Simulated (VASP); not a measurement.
# Ir (Fm-3m) in VASP: electric field gradients with PBEsol

Aim: the electric field gradients of Ir with PBEsol.

All numbers are computed with VASP 6.6.1; they aren't measurements. Logs are shortened: lines on timing, memory, paths and dates and some standing lists are left out, and cuts for length are marked.

### Step 1. The cell of the first run

The structure is cubic, space group Fm-3m (No. 225). The conventional cell has a = 3.831 Å, b = 3.831 Å, c = 3.831 Å, α = 90.00°, β = 90.00°, γ = 90.00°. Within 3.6 Å of Ir (site symmetry m-3m) lie 12 Ir at 2.71 Å.

### Step 2. Electric field gradients, PBEsol

INCAR reads:

```
SYSTEM = Ir
  ALGO = Normal
  EDIFF = 1E-8
  ENCUT = 520
  GGA = PS
  ISIF = 2
  ISMEAR = -1
  LASPH = .True.
  LCHARG = .False.
  LEFG = .True.
  LREAL = Auto
  LWAVE = .False.
  NBANDS = 140
  NELM = 80
  PREC = Accurate
  SIGMA = 0.05
```

KPOINTS reads:

```
k-points
0
Gamma
  5 5 5
  0 0 0
```

POSCAR reads:

```
Ir
1.0
    0.0000000000      5.7468000000      5.7468000000
    5.7468000000      0.0000000000      5.7468000000
    5.7468000000      5.7468000000      0.0000000000
Ir
27
Direct
    0.0000000000      0.0000000000      0.0000000000
    0.0000000000      0.0000000000      0.3333333333
    0.0000000000      0.0000000000      0.6666666667
    0.0000000000      0.3333333333      0.0000000000
    0.0000000000      0.3333333333      0.3333333333
    0.0000000000      0.3333333333      0.6666666667
    0.0000000000      0.6666666667      0.0000000000
    0.0000000000      0.6666666667      0.3333333333
    0.0000000000      0.6666666667      0.6666666667
    0.3333333333      0.0000000000      0.0000000000
    0.3333333333      0.0000000000      0.3333333333
    0.3333333333      0.0000000000      0.6666666667
    0.3333333333      0.3333333333      0.0000000000
    0.3333333333      0.3333333333      0.3333333333
    0.3333333333      0.3333333333      0.6666666667
    0.3333333333      0.6666666667      0.0000000000
    0.3333333333      0.6666666667      0.3333333333
    0.3333333333      0.6666666667      0.6666666667
    0.6666666667      0.0000000000      0.0000000000
    0.6666666667      0.0000000000      0.3333333333
    0.6666666667      0.0000000000      0.6666666667
    0.6666666667      0.3333333333      0.0000000000
    0.6666666667      0.3333333333      0.3333333333
    0.6666666667      0.3333333333      0.6666666667
    0.6666666667      0.6666666667      0.0000000000
    0.6666666667      0.6666666667      0.3333333333
    0.6666666667      0.6666666667      0.6666666667
```

Potentials or basis: VASP PAW PBE potentials, release 64 (Ir).

The run is started by

```sh
cat potpaw_PBE.64/Ir/POTCAR > POTCAR
mpirun -np 1 vasp_std > vasp.out
```

OUTCAR:

```text
SYSTEM = Ir
   EDIFF = 1E-8
   ENCUT = 520
   GGA = PS
   ISIF = 2
   ISMEAR = -1
   LASPH = .True.
   LREAL = Auto
   NELM = 80
   PREC = Accurate

 ion  position               nearest neighbor table
   1  0.000  0.000  0.000-   2 2.71   3 2.71   4 2.71   6 2.71   7 2.71   8 2.71  10 2.71  12 2.71
                            16 2.71  19 2.71  20 2.71  22 2.71
   2  0.000  0.000  0.333-   1 2.71   4 2.71   5 2.71   8 2.71  10 2.71  11 2.71  17 2.71  20 2.71
                            23 2.71  21 2.71   9 2.71   3 2.71
   3  0.000  0.000  0.667-   1 2.71   6 2.71   7 2.71   9 2.71  12 2.71  18 2.71  19 2.71  21 2.71
                            24 2.71  11 2.71   5 2.71   2 2.71
   4  0.000  0.333  0.000-   1 2.71   2 2.71   5 2.71   6 2.71  10 2.71  13 2.71  15 2.71  22 2.71
                            23 2.71   9 2.71  25 2.71   7 2.71
   5  0.000  0.333  0.333-   2 2.71   4 2.71  11 2.71  13 2.71  14 2.71  23 2.71   3 2.71   7 2.71
                            24 2.71  26 2.71   6 2.71   8 2.71
   6  0.000  0.333  0.667-   1 2.71   3 2.71   4 2.71  12 2.71  15 2.71  22 2.71  24 2.71  14 2.71
                            27 2.71   5 2.71   8 2.71   9 2.71
   7  0.000  0.667  0.000-   1 2.71   3 2.71   8 2.71   9 2.71  16 2.71  18 2.71  19 2.71  25 2.71
                            26 2.71  13 2.71   5 2.71   4 2.71
   8  0.000  0.667  0.333-   1 2.71   2 2.71   7 2.71  16 2.71  17 2.71  20 2.71  26 2.71  14 2.71
                            27 2.71   6 2.71   5 2.71   9 2.71
   9  0.000  0.667  0.667-   3 2.71   7 2.71  18 2.71  21 2.71  25 2.71  27 2.71   4 2.71   2 2.71
[... 43 lines left out ...]
 A1 = (   0.0000000000,   5.7468000000,   5.7468000000)
 A2 = (   5.7468000000,   0.0000000000,   5.7468000000)
 A3 = (   5.7468000000,   5.7468000000,   0.0000000000)

Analysis of symmetry for initial positions (statically):
=====================================================================
 Subroutine PRICEL returns following result:

  LATTYP: Found a face centered cubic cell.
 ALAT       =     3.8311999996

  Lattice vectors:

 A1 = (   0.0000000000,   1.9155999998,   1.9155999998)
 A2 = (   1.9155999998,   0.0000000000,   1.9155999998)
 A3 = (   1.9155999998,   1.9155999998,   0.0000000000)

  27 primitive cells build up your supercell.

 Routine SETGRP: Setting up the symmetry group for a
 face centered cubic supercell.

 Subroutine GETGRP returns: Found 48 space group operations
 (whereof 48 operations were pure point group operations)
 out of a pool of 48 trial point group operations.

The static configuration has the point symmetry O_h .

Analysis of symmetry for dynamics (positions and initial velocities):
=====================================================================
 Subroutine PRICEL returns following result:

  LATTYP: Found a face centered cubic cell.
 ALAT       =     3.8311999996

  Lattice vectors:

 A1 = (   0.0000000000,   1.9155999998,   1.9155999998)
 A2 = (   1.9155999998,   0.0000000000,   1.9155999998)
 A3 = (   1.9155999998,   1.9155999998,   0.0000000000)

  27 primitive cells build up your supercell.

 Routine SETGRP: Setting up the symmetry group for a
 face centered cubic supercell.

 Subroutine GETGRP returns: Found 48 space group operations
 (whereof 48 operations were pure point group operations)
 out of a pool of 48 trial point group operations.

The dynamic configuration has the point symmetry O_h .

 Subroutine INISYM returns: Found 48 space group operations
 (whereof 48 operations are pure point group operations),
 and found    27 'primitive' translations

----------------------------------------------------------------------------------------

                                     Primitive cell

  volume of cell :      14.0587

  direct lattice vectors                    reciprocal lattice vectors
     0.000000000  1.915600000  1.915600000    -0.261014826  0.261014826  0.261014826
     1.915600000  0.000000000  1.915600000     0.261014826 -0.261014826  0.261014826
[... 74 lines left out ...]
   ISIF   =      2    stress and relaxation
   ISYM   =      2    0-nonsym 1-usesym 2-fastsym
   POTIM  = 0.5000    time-step for ionic-motion
   TEBEG  =    0.0;   TEEND  =   0.0 temperature during run
   PSTRESS=    0.0 pullay stress
   NELECT =     243.0000    total number of electrons
   NUPDOWN=      -1.0000    fix difference up-down
   EMIN   =  10.00;   EMAX   =-10.00  energy-range for DOS
   EFERMI =   0.00;   METHOD = LEGACY
   ISMEAR =    -1;   SIGMA  =   0.05  broadening in eV -4-tet -1-fermi 0-gaus
   EFERMI_NEDOS =   21; number of points for ismear=-14 and -15
   IALGO  =     38    algorithm
   IMIX   =      4    mixing-type and parameters
     AMIX     =   0.40;   BMIX     =  1.00
     AMIX_MAG =   1.60;   BMIX_MAG =  1.00
  volume/ion in A,a.u.               =      14.06        94.87
  Fermi-wavevector in a.u.,A,eV,Ry     =   1.410937  2.666284 27.085691  1.990742
  Thomas-Fermi vector in A             =   2.532839
   LORBIT       =      0    0 simple, 1 ext, 2 COOP (PROOUT), +10 PAW based schemes
   GGA     = PS    functional components
   LHFCALC =     F    Hartree Fock is set to
   AEXX    =    0.0000 exact exchange contribution
   IVDW    =     0    specifies the selected vdW correction
   LEPSILON=     F    determine dielectric tensor
   LRPA    =     F    only Hartree local field effects (RPA)
 non-spin polarized calculation
  energy-cutoff  :      520.00
  volume of cell :      379.58
 maximum number of plane-waves:     10258
   NGX = 31   NGY = 31   NGZ = 31

 number of electron     243.0000012 magnetization

 Free energy of the ion-electron system (eV)
  ---------------------------------------------------
  ext. energy  EPLUGINS =         0.00000000
  ---------------------------------------------------
  free energy    TOTEN  =      -265.39681076 eV

  energy without entropy =     -265.18147515  energy(sigma->0) =     -265.28914295

 E-fermi :  10.4106     XC(G=0): -14.1388

 val. band max:       10.3910077322   @ k =  -0.4000   0.4000   0.2000
 cond. band min:      10.4117387515   @ k =  -0.2000   0.2000   0.0000
 fundamental gap:      0.0207310194
 Fermi energy:        10.4105505829

 k-point     1 :       0.0000    0.0000    0.0000
  band No.  band energies     occupation
      1      -0.9037      2.00000
      2       2.0042      2.00000
      3       2.0042      2.00000
      4       2.0042      2.00000
      5       2.0042      2.00000
      6       2.0042      2.00000
[... 1349 lines left out ...]
    132      11.0964      0.00000
    133      11.1924      0.00000
 [bands above 133 left out]

------------------------ aborting loop because EDIFF is reached ----------------------------------------

  FORCE on cell =-STRESS in cart. coord.  units (eV):
  Direction    XX          YY          ZZ          XY          YZ          ZX
  --------------------------------------------------------------------------------------
  -------------------------------------------------------------------------------------
  Total        1.4164906      1.4164906      1.4164906     -0.0000000      0.0000000     -0.0000000
  in kB        5.9788275      5.9788275      5.9788275     -0.0000000      0.0000000     -0.0000000
  external PRESSURE =       5.9788275 kB  Pullay stress =       0.0000000 kB

 VOLUME and BASIS-vectors are now :
 -----------------------------------------------------------------------------
  energy-cutoff  :      520.00
  volume of cell :      379.58
      direct lattice vectors                 reciprocal lattice vectors
     0.000000000  5.746800000  5.746800000    -0.087004942  0.087004942  0.087004942
     5.746800000  0.000000000  5.746800000     0.087004942 -0.087004942  0.087004942
     5.746800000  5.746800000  0.000000000     0.087004942  0.087004942 -0.087004942

 POSITION                                       TOTAL-FORCE (eV/Angst)
 -----------------------------------------------------------------------------------
      0.00000      0.00000      0.00000        -0.000000     -0.000000     -0.000000
      1.91560      1.91560      0.00000         0.000000     -0.000000     -0.000000
      3.83120      3.83120      0.00000        -0.000000     -0.000000     -0.000000
      1.91560      0.00000      1.91560        -0.000000     -0.000000      0.000000
      3.83120      1.91560      1.91560        -0.000000     -0.000000      0.000000
      5.74680      3.83120      1.91560        -0.000000     -0.000000     -0.000000
[... 19 lines left out ...]
      5.74680      5.74680      7.66240        -0.000000      0.000000      0.000000
      7.66240      7.66240      7.66240         0.000000      0.000000      0.000000
 -----------------------------------------------------------------------------------
    total drift:                                0.000000      0.000000      0.000000

  FREE ENERGIE OF THE ION-ELECTRON SYSTEM (eV)
  ---------------------------------------------------
  free  energy   TOTEN  =      -265.3968107626 eV

  energy  without entropy=     -265.1814751450  energy(sigma->0) =     -265.28914295

 Electric field gradients (V/A^2)
---------------------------------------------------------------------
 ion       V_xx      V_yy      V_zz      V_xy      V_xz      V_yz
---------------------------------------------------------------------
   1       0.000    -0.000     0.000     0.000     0.000     0.000
   2      -0.000    -0.000     0.000     0.000     0.000     0.000
   3      -0.000    -0.000     0.000     0.000     0.000     0.000
   4      -0.000     0.000    -0.000     0.000     0.000     0.000
   5      -0.000     0.000     0.000     0.000     0.000     0.000
   6      -0.000     0.000     0.000     0.000     0.000     0.000
[... 19 lines left out ...]
  26      -0.000     0.000    -0.000     0.000     0.000     0.000
  27      -0.000     0.000    -0.000     0.000     0.000     0.000
---------------------------------------------------------------------

 Electric field gradients after diagonalization (V/A^2)
 (convention: |V_zz| > |V_xx| > |V_yy|)
----------------------------------------------------------------------
 ion       V_xx      V_yy      V_zz     asymmetry (V_yy - V_xx)/ V_zz
----------------------------------------------------------------------
   1      -0.000    -0.000     0.000       0.000
   2      -0.000    -0.000     0.000       0.000
   3      -0.000    -0.000     0.000       0.000
   4      -0.000    -0.000     0.000       0.000
   5      -0.000    -0.000     0.000       0.000
   6      -0.000    -0.000     0.000       0.000
[... 19 lines left out ...]
  26      -0.000    -0.000     0.000       0.000
  27      -0.000    -0.000     0.000       0.000
----------------------------------------------------------------------

           NMR quadrupolar parameters

 Cq : quadrupolar parameter    Cq=e*Q*V_zz/h
 eta: asymmetry parameters     (V_yy - V_xx)/ V_zz
 Q  : nuclear electric quadrupole moment in mb (millibarn)
----------------------------------------------------------------------
 ion       Cq(MHz)       eta       Q (mb)
----------------------------------------------------------------------
   1       0.000       0.000       1.000
   2       0.000       0.000       1.000
   3       0.000       0.000       1.000
   4       0.000       0.000       1.000
   5       0.000       0.000       1.000
   6       0.000       0.000       1.000
[... 19 lines left out ...]
  26       0.000       0.000       1.000
  27       0.000       0.000       1.000
----------------------------------------------------------------------
```

It took 45 min on 1 thread of Oxide Virtual Turin-like, shared host; peak memory 0.67 GiB.

What came out:

```
Free energy                             : -265.3968 eV
Pressure                                : 0.6 GPa
Largest electric field gradient by atom : under 0.05 V/Å² on every atom
```

Levels at points of the mesh, in eV from the Fermi level:
```tsv
k point	band 117	band 118	band 119	band 120	band 121	band 122	band 123	band 124	band 125	band 126
(0.00, 0.00, 0.00)	-0.28	-0.28	-0.28	-0.28	-0.28	-0.28	-0.28	-0.28	-0.28	-0.28
```

Caveat: the highest band isn't always empty, so the run may have too few bands; the PAW data sets were made with another functional, which shifts forces and pressure a little; spin-orbit coupling is left out, which moves the levels of the heavy elements.

A closer look at the VASP input:

There is a warning in the output of the VASP run above:

```
Your highest band is occupied at some k-points! Unless you are
performing a calculation for an insulator or semiconductor, without
unoccupied bands, you have included TOO FEW BANDS!! Please increase
the parameter NBANDS in file INCAR to ensure that the highest band
is unoccupied at all k-points. It is always recommended to include
a few unoccupied bands to accelerate the convergence of
molecular-dynamics runs (even for insulators or semiconductors),
since the presence of unoccupied bands improves wavefunction
prediction and helps to suppress 'band-crossings'.
```

With 140 bands the highest one wasn't always empty. A run without an empty band can't tell whether further states should be occupied, and if they should, its results are off.

So the calculation was run again with this line in the INCAR, and nothing else changed:

```
NBANDS = 196
```

The warning no longer appears.

|  | first run | second run |
| --- | --- | --- |
| energy per atom, σ → 0 (eV) | -9.8255 | -9.8257 |
| pressure (GPa) | 0.60 | 0.60 |

Here the values hardly move, which could only be known by checking.

Both runs used VASP 6.6.1, the later one in a build with local bug fixes. The second took 31 min on one core of an Intel Xeon Platinum 8375C, on a shared host.
